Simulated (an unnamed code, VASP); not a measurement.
## TiPt (Pt-Ti-Ti-Pt stack, (100) layers): VASP beside the unnamed code

Aim: how closely do two programs agree when they are given the same cell, functional and k mesh? The cell is taken from a series of runs on this material, whose earlier steps may have relaxed, scaled, displaced or heated it; both programs get it as it stands.

Calculated with the unnamed code; plane waves, with VASP 6.6.1 beside it; PBEsol.

## Step 1: The structure

The cell holds 4 atoms: 2 Pt and 2 Ti. Cell: a = 2.923 Å, b = 2.923 Å, c = 36.200 Å, α = 90.0°, β = 90.0°, γ = 90.0°. It derives from TiPt. Vacuum lies along c.

As a file:

```
Pt Ti
1.0
     2.92317    0.00000    0.00000
     0.00000    2.92317    0.00000
     0.00000    0.00000   36.19977
Pt Ti
2 2
Direct
  0.00000 0.00000 0.16715
  0.50000 0.50000 0.30799
  0.50000 0.50000 0.20999
  0.00000 0.00000 0.26515
```

## Step 2: VASP: zone-centre phonons, PBEsol

Second derivatives magnify differences that forces hide, and they need a tight electronic threshold.

Lines of VASP's logs that name or quote its potential files are left out.

INCAR reads:

```
SYSTEM = TiPt
PREC = Accurate
ENCUT = 500
EDIFF = 1E-08
NELM = 120
ISMEAR = 1
SIGMA = 0.2
LREAL = .FALSE.
ALGO = Normal
GGA = PS
NBANDS = 28
LASPH = .TRUE.
LORBIT = 11
LWAVE = .FALSE.
LCHARG = .FALSE.
ISIF = 2
LDIPOL = .TRUE.
IDIPOL = 3
DIPOL = 0.5 0.5 0.238
LVHAR = .TRUE.
IBRION = 8
GGA_COMPAT = .FALSE.
NELMDL = -8
KPAR = 2
```

POSCAR reads:

```
TiPt
1.0
    2.9231735769      0.0000000000      0.0000000000
    0.0000000000      2.9231735769      0.0000000000
    0.0000000000      0.0000000000     36.1997735946
Pt Ti
2 2
Direct
    0.0000000000      0.0000000000      0.1671498524
    0.5000000000      0.5000000000      0.3079882021
    0.5000000000      0.5000000000      0.2099897873
    0.0000000000      0.0000000000      0.2651482672
```

KPOINTS reads:

```
Automatic mesh
0
Gamma
6 6 1
0 0 0
```

The projector-augmented-wave data sets are Pt and Ti_sv (PBE family, release 64).

Run with:

```bash
$ mpirun -np 2 vasp_std
```

Numbers of over 12 decimals in the logs are rounded to 6 here.

The program printed:

```text
[banner, memory and clock lines left out]
running    2 mpi-ranks, on    1 nodes
 distrk:  each k-point on    1 cores,    2 groups
 distr:  one band on    1 cores,    1 groups

 POSCAR found type information on POSCAR PtTi
 POSCAR found :  2 types and       4 ions
|                                                                             |
|               ----> ADVICE to this user running VASP <----                  |
|                                                                             |
|     You enforced a specific xc type in the INCAR file but a different       |
|     [... a line on the potential file left out ...]
|     I HOPE YOU KNOW WHAT YOU ARE DOING!                                     |
|                                                                             |

 LDA part: xc-table for (Slater+PW92), standard interpolation
 POSCAR, INCAR and KPOINTS ok, starting setup
 FFT: planning ... GRIDC
 FFT: planning ... GRID_SOFT
 FFT: planning ... GRID
 WAVECAR not read
 entering main loop
       N       E                     dE             d eps       ncg     rms          rms(c)
DAV:   1     0.396564669137E+03    0.39656E+03   -0.20563E+04   696   0.129E+03
DAV:   2     0.136552487872E+02   -0.38291E+03   -0.37230E+03   676   0.355E+02
DAV:   3    -0.310412031711E+02   -0.44696E+02   -0.43594E+02  1028   0.110E+02
DAV:   4    -0.353052784513E+02   -0.42641E+01   -0.42544E+01   796   0.303E+01
DAV:   5    -0.356861070691E+02   -0.38083E+00   -0.38074E+00   824   0.688E+00
DAV:   6    -0.356922255837E+02   -0.61185E-02   -0.61182E-02   772   0.114E+00
DAV:   7    -0.356924544977E+02   -0.22891E-03   -0.22891E-03   844   0.168E-01
DAV:   8    -0.356924573172E+02   -0.28195E-05   -0.28192E-05   788   0.225E-02    0.194E+01
DAV:   9    -0.322274412249E+02    0.34650E+01   -0.17826E+01   616   0.282E+01    0.809E+00
DAV:  10    -0.339414462485E+02   -0.17140E+01   -0.19791E+01   772   0.320E+01    0.125E+01
DAV:  11    -0.314929738754E+02    0.24485E+01   -0.12554E+01   768   0.263E+01    0.206E+00
DAV:  12    -0.314905948444E+02    0.23790E-02   -0.62707E-01   744   0.550E+00    0.104E+00
DAV:  13    -0.314855639815E+02    0.50309E-02   -0.69195E-02   720   0.158E+00    0.612E-01
DAV:  14    -0.314836354504E+02    0.19285E-02   -0.78881E-03   796   0.643E-01    0.308E-01
[...]
DAV:  24    -0.314832828723E+02   -0.10442E-04   -0.43682E-07   644   0.273E-03    0.310E-04
DAV:  25    -0.314832846437E+02   -0.17715E-05   -0.15343E-08   436   0.730E-04    0.142E-04
DAV:  26    -0.314832870206E+02   -0.23769E-05   -0.55749E-08   400   0.539E-04    0.113E-04
DAV:  27    -0.314832872870E+02   -0.26641E-06   -0.50534E-09   360   0.282E-04    0.765E-05
DAV:  28    -0.314832874928E+02   -0.20581E-06   -0.45484E-09   340   0.240E-04    0.235E-05
DAV:  29    -0.314832875474E+02   -0.54551E-07   -0.12700E-09   352   0.113E-04    0.150E-05
DAV:  30    -0.314832875763E+02   -0.28944E-07   -0.36721E-10   324   0.762E-05    0.146E-05
DAV:  31    -0.314832875833E+02   -0.70131E-08   -0.83091E-11   292   0.485E-05
   1 F= -.31483288E+02 E0= -.31485149E+02  d E =0.558519E-02
 Linear response reoptimize wavefunctions to high precision
DAV:   1    -0.314832875854E+02   -0.20991E-08   -0.20449E-11   340   0.490E-05
DAV:   2    -0.314832875855E+02   -0.87311E-10    0.26783E-10   292   0.213E-05
 Linear response DOF=           4
 Linear response progress:
  Degree of freedom:   1/  4
       N       E                     dE             d eps       ncg     rms          rms(c)
RMM:   1    -0.239704316606E+00   -0.23970E+00   -0.21387E-01  1747   0.239E+00
RMM:   2    -0.240892544713E+00   -0.11882E-02   -0.20364E-02  1759   0.593E-01    0.112E-01
RMM:   3    -0.240739342453E+00    0.15320E-03   -0.10607E-03  1878   0.145E-01    0.684E-02
RMM:   4    -0.240686268675E+00    0.53074E-04   -0.78717E-04  1921   0.114E-01    0.171E-02
RMM:   5    -0.240693952499E+00   -0.76838E-05   -0.12528E-04  2049   0.390E-02    0.111E-02
RMM:   6    -0.240692328400E+00    0.16241E-05   -0.37047E-05  1991   0.231E-02    0.232E-02
RMM:   7    -0.240675535095E+00    0.16793E-04   -0.13278E-05  1868   0.161E-02    0.356E-03
RMM:   8    -0.240666921426E+00    0.86137E-05   -0.32617E-06  1974   0.901E-03    0.233E-03
RMM:   9    -0.240661220099E+00    0.57013E-05   -0.17597E-06  2009   0.502E-03    0.698E-04
RMM:  10    -0.240654969660E+00    0.62504E-05    0.73065E-08  2201   0.266E-03    0.504E-04
RMM:  11    -0.240653418381E+00    0.15513E-05   -0.34333E-07  2146   0.149E-03    0.230E-04
RMM:  12    -0.240653109106E+00    0.30927E-06    0.14012E-07  2305   0.834E-04    0.159E-04
RMM:  13    -0.240652987152E+00    0.12195E-06   -0.33258E-07  2286   0.445E-04    0.951E-05
RMM:  14    -0.240652972427E+00    0.14724E-07    0.13435E-07  2272   0.258E-04    0.253E-05
RMM:  15    -0.240652987700E+00   -0.15273E-07   -0.10950E-07  2395   0.143E-04    0.989E-06
RMM:  16    -0.240652992501E+00   -0.48012E-08    0.85085E-08  2325   0.799E-05    0.454E-06
 first order change of Fermi-energy  -0.36758E-03
 force on displaced ion       1 direction 1 :  -4.056   0.000   0.002
 Linear response progress:
  Degree of freedom:   2/  4
       N       E                     dE             d eps       ncg     rms          rms(c)
RMM:   1    -0.928606633642E+00   -0.92861E+00   -0.42212E+00  1434   0.704E+00
[...]
RMM:   4    -0.366536416208E+00    0.30884E+01   -0.21537E+00  1150   0.532E+00    0.817E-01
RMM:   5    -0.299715660923E+00    0.66821E-01   -0.48536E-02  1009   0.107E+00    0.437E-01
RMM:   6    -0.298084370237E+00    0.16313E-02   -0.91617E-03  1045   0.512E-01    0.785E-02
RMM:   7    -0.298697548788E+00   -0.61318E-03   -0.32228E-03  1164   0.185E-01    0.900E-02
RMM:   8    -0.298788930458E+00   -0.91382E-04   -0.36457E-04  1055   0.118E-01    0.386E-02
RMM:   9    -0.299023229156E+00   -0.23430E-03   -0.75061E-05  1131   0.792E-02    0.352E-02
RMM:  10    -0.299080898691E+00   -0.57670E-04   -0.24416E-05  1077   0.530E-02    0.112E-02
RMM:  11    -0.299127614579E+00   -0.46716E-04   -0.56571E-05  1274   0.238E-02    0.995E-03
RMM:  12    -0.299169031333E+00   -0.41417E-04    0.46837E-05  1255   0.122E-02    0.542E-03
RMM:  13    -0.299224365470E+00   -0.55334E-04    0.31998E-05  1221   0.866E-03    0.290E-03
RMM:  14    -0.299244235771E+00   -0.19870E-04    0.22699E-05  1297   0.489E-03    0.165E-03
[...]
RMM:  21    -0.299311341204E+00   -0.56887E-07   -0.78287E-07  1287   0.273E-04    0.594E-05
RMM:  22    -0.299311243204E+00    0.98000E-07    0.45614E-07  1350   0.170E-04    0.194E-05
RMM:  23    -0.299310968813E+00    0.27439E-06    0.14583E-07  1351   0.108E-04    0.189E-05
RMM:  24    -0.299310519707E+00    0.44911E-06   -0.32755E-07  1274   0.750E-05    0.161E-05
RMM:  25    -0.299310189418E+00    0.33029E-06    0.14241E-07  1349   0.484E-05    0.824E-06
RMM:  26    -0.299310088303E+00    0.10112E-06   -0.27160E-08  1431   0.281E-05    0.437E-06
RMM:  27    -0.299310027429E+00    0.60873E-07   -0.17851E-08  1365   0.165E-05    0.280E-06
RMM:  28    -0.299310031480E+00   -0.40507E-08    0.28723E-09  1420   0.916E-06    0.189E-06
 first order change of Fermi-energy  -0.23899E-01
 force on displaced ion       1 direction 3 :  -0.000  -0.000   6.672
 Linear response progress:
  Degree of freedom:   3/  4
       N       E                     dE             d eps       ncg     rms          rms(c)
RMM:   1    -0.599710809198E+00   -0.59971E+00    0.31406E+01   943   0.117E+02
RMM:   2    -0.568617491273E+00    0.31093E-01   -0.33816E-01  1579   0.355E+00    0.284E-01
RMM:   3    -0.566679020105E+00    0.19385E-02   -0.25125E-02  1838   0.904E-01    0.132E-01
RMM:   4    -0.567692695817E+00   -0.10137E-02   -0.12696E-02  2088   0.413E-01    0.331E-02
RMM:   5    -0.568341698659E+00   -0.64900E-03   -0.18508E-03  2055   0.160E-01    0.757E-02
RMM:   6    -0.568718638459E+00   -0.37694E-03   -0.55501E-04  1965   0.882E-02    0.136E-02
RMM:   7    -0.569312251755E+00   -0.59361E-03   -0.16284E-04  2170   0.455E-02    0.518E-03
RMM:   8    -0.569388783342E+00   -0.76532E-04   -0.43276E-05  2072   0.237E-02    0.340E-03
RMM:   9    -0.569474434619E+00   -0.85651E-04   -0.17574E-05  2121   0.131E-02    0.148E-03
RMM:  10    -0.569490485001E+00   -0.16050E-04   -0.95178E-06  2310   0.703E-03    0.441E-04
RMM:  11    -0.569490167207E+00    0.31779E-06   -0.56718E-06  2235   0.400E-03    0.405E-04
RMM:  12    -0.569489962538E+00    0.20467E-06    0.19188E-06  2199   0.268E-03    0.158E-04
RMM:  13    -0.569491777522E+00   -0.18150E-05    0.91312E-06  2318   0.182E-03    0.112E-04
RMM:  14    -0.569492340861E+00   -0.56334E-06    0.70085E-06  2265   0.133E-03    0.377E-05
[...]
RMM:  20    -0.569492905347E+00   -0.60239E-07    0.57014E-06  2192   0.511E-04    0.221E-05
RMM:  21    -0.569492962290E+00   -0.56943E-07    0.55631E-06  2097   0.467E-04    0.230E-05
RMM:  22    -0.569492961116E+00    0.11744E-08    0.51757E-06  2252   0.429E-04    0.268E-05
RMM:  23    -0.569493015604E+00   -0.54488E-07    0.49207E-06  1943   0.399E-04    0.325E-05
RMM:  24    -0.569493046498E+00   -0.30894E-07    0.45018E-06  2023   0.378E-04    0.432E-05
RMM:  25    -0.569493055473E+00   -0.89757E-08    0.44656E-06  1864   0.350E-04    0.412E-05
RMM:  26    -0.569493067262E+00   -0.11789E-07    0.42119E-06  1905   0.322E-04    0.432E-05
RMM:  27    -0.569493093140E+00   -0.25877E-07    0.41318E-06  1865   0.304E-04    0.486E-05
 first order change of Fermi-energy  -0.70919E-03
 force on displaced ion       3 direction 1 :  -7.563   0.000  -0.002
 Linear response progress:
  Degree of freedom:   4/  4
       N       E                     dE             d eps       ncg     rms          rms(c)
RMM:   1    -0.821470635673E+00   -0.82147E+00    0.34069E+01   624   0.115E+02
RMM:   2    -0.873898868864E+00   -0.52428E-01   -0.45329E-01  1050   0.423E+00    0.235E+00
RMM:   3    -0.482020868564E+01   -0.39463E+01   -0.49710E+00  1274   0.744E+00    0.159E+01
RMM:   4    -0.843684206233E+00    0.39765E+01   -0.25498E+00  1199   0.588E+00    0.123E+00
RMM:   5    -0.738350027230E+00    0.10533E+00   -0.31451E-01  1152   0.212E+00    0.713E-01
RMM:   6    -0.738726045349E+00   -0.37602E-03   -0.81412E-02  1273   0.910E-01    0.121E-01
RMM:   7    -0.742081223764E+00   -0.33552E-02   -0.17719E-02  1275   0.363E-01    0.116E-01
RMM:   8    -0.743046441030E+00   -0.96522E-03   -0.31534E-03  1188   0.222E-01    0.667E-02
RMM:   9    -0.743759062863E+00   -0.71262E-03   -0.11061E-03  1240   0.138E-01    0.314E-02
RMM:  10    -0.743955430115E+00   -0.19637E-03   -0.21816E-04  1206   0.859E-02    0.134E-02
RMM:  11    -0.744281311257E+00   -0.32588E-03   -0.27773E-04  1331   0.493E-02    0.115E-02
RMM:  12    -0.744321364260E+00   -0.40053E-04    0.13161E-04  1318   0.305E-02    0.341E-03
RMM:  13    -0.744426102059E+00   -0.10474E-03    0.37173E-05  1306   0.202E-02    0.277E-03
RMM:  14    -0.744514859089E+00   -0.88757E-04   -0.22309E-05  1340   0.136E-02    0.407E-03
[...]
RMM:  21    -0.744642226749E+00   -0.62614E-06   -0.18410E-05  1414   0.220E-03    0.285E-04
RMM:  22    -0.744641813213E+00    0.41354E-06   -0.16850E-05  1231   0.191E-03    0.459E-04
RMM:  23    -0.744642145655E+00   -0.33244E-06   -0.10630E-05  1440   0.154E-03    0.602E-04
RMM:  24    -0.744641442921E+00    0.70273E-06   -0.98742E-06  1237   0.134E-03    0.733E-04
RMM:  25    -0.744639453357E+00    0.19896E-05   -0.73569E-06  1319   0.130E-03    0.649E-04
RMM:  26    -0.744637691156E+00    0.17622E-05   -0.61095E-06  1400   0.119E-03    0.497E-04
RMM:  27    -0.744637465585E+00    0.22557E-06   -0.48543E-06  1291   0.883E-04    0.502E-04
RMM:  28    -0.744637573169E+00   -0.10758E-06   -0.43653E-06  1270   0.734E-04    0.561E-04
 first order change of Fermi-energy  -0.32716E+00
 force on displaced ion       3 direction 3 :   0.000   0.000 -26.521
 Linear response finished
```

## Rerun: the dipole correction in a response run

The input of VASP's phonon run in step 2 combines linear response (IBRION = 8) with the dipole correction (LDIPOL). VASP doesn't warn of that, but in this version the combination can spoil the modes that move atoms along the normal. The modes show it: a free slab can be moved in any direction at no cost, so three of them must be zero, yet only two lie within 10 cm⁻¹ of zero.

The rerun leaves the dipole correction out. Changes to INCAR:

```diff
-LDIPOL = .TRUE.
-IDIPOL = 3
-DIPOL = 0.5 0.5 0.238
-LVHAR = .TRUE.
-KPAR = 2
+KPAR = 4
```

KPAR shares the k points among the ranks. The runs side by side:

| run | LDIPOL |
| --- | --- |
| first run | on |
| rerun | off |
| finite displacements | on |

The modes in cm⁻¹, with imaginary ones negative and each column sorted, so that a row need not be the same vibration throughout:

| no. | first run | rerun | finite displacements |
| --- | --- | --- | --- |
| 1 | -178.0 | -0.2 | -0.1 |
| 2 | -0.2 | -0.2 | -0.1 |
| 3 | -0.2 | 0.0 | 0.0 |
| 4 | 60.6 | 60.6 | 60.7 |
| 5 | 60.6 | 60.6 | 60.7 |
| 6 | 75.5 | 75.4 | 75.4 |
| 7 | 171.0 | 170.9 | 170.8 |
| 8 | 171.0 | 170.9 | 170.8 |
| 9 | 253.6 | 203.6 | 202.5 |
| 10 | 253.6 | 253.5 | 254.1 |
| 11 | 299.3 | 253.5 | 254.1 |
| 12 | 468.0 | 299.2 | 299.1 |

Finite displacements (IBRION = 6) are an independent check, and do work with the dipole correction. Row by row, the rerun and that check differ by at most 1.1 cm⁻¹. The first run was on 2 MPI ranks of Intel Xeon Platinum 8488C (Sapphire Rapids), shared host. The new runs used another build of VASP 6.6.1, on 4 MPI ranks of AMD EPYC (Zen 3) in a virtual machine, shared host.

Row by row, the first run and the rerun differ most at no. 1 (-178.0 against -0.2 cm⁻¹), no. 9 (253.6 against 203.6 cm⁻¹) and no. 12 (468.0 against 299.2 cm⁻¹). These values supersede the first ones. Other numbers and conclusions above still rest on the first settings, and may be off too.

(Continued in part 2 of 3.)

[Lines on the potential files, build, host, timing and source positions are cut from VASP's logs without a mark.]

[Logs are printed without paths, hosts, clocks, repeated set-up lines and the standing remarks that a program may print on its own settings, such as how far it seeks lower states.]

[Hosts, paths, dates, database ids (printed as entryN), source tags and the programs' standing remarks are cut or masked in the printed files.]

[VASP runs that did not converge can be left out without a line of their own.]
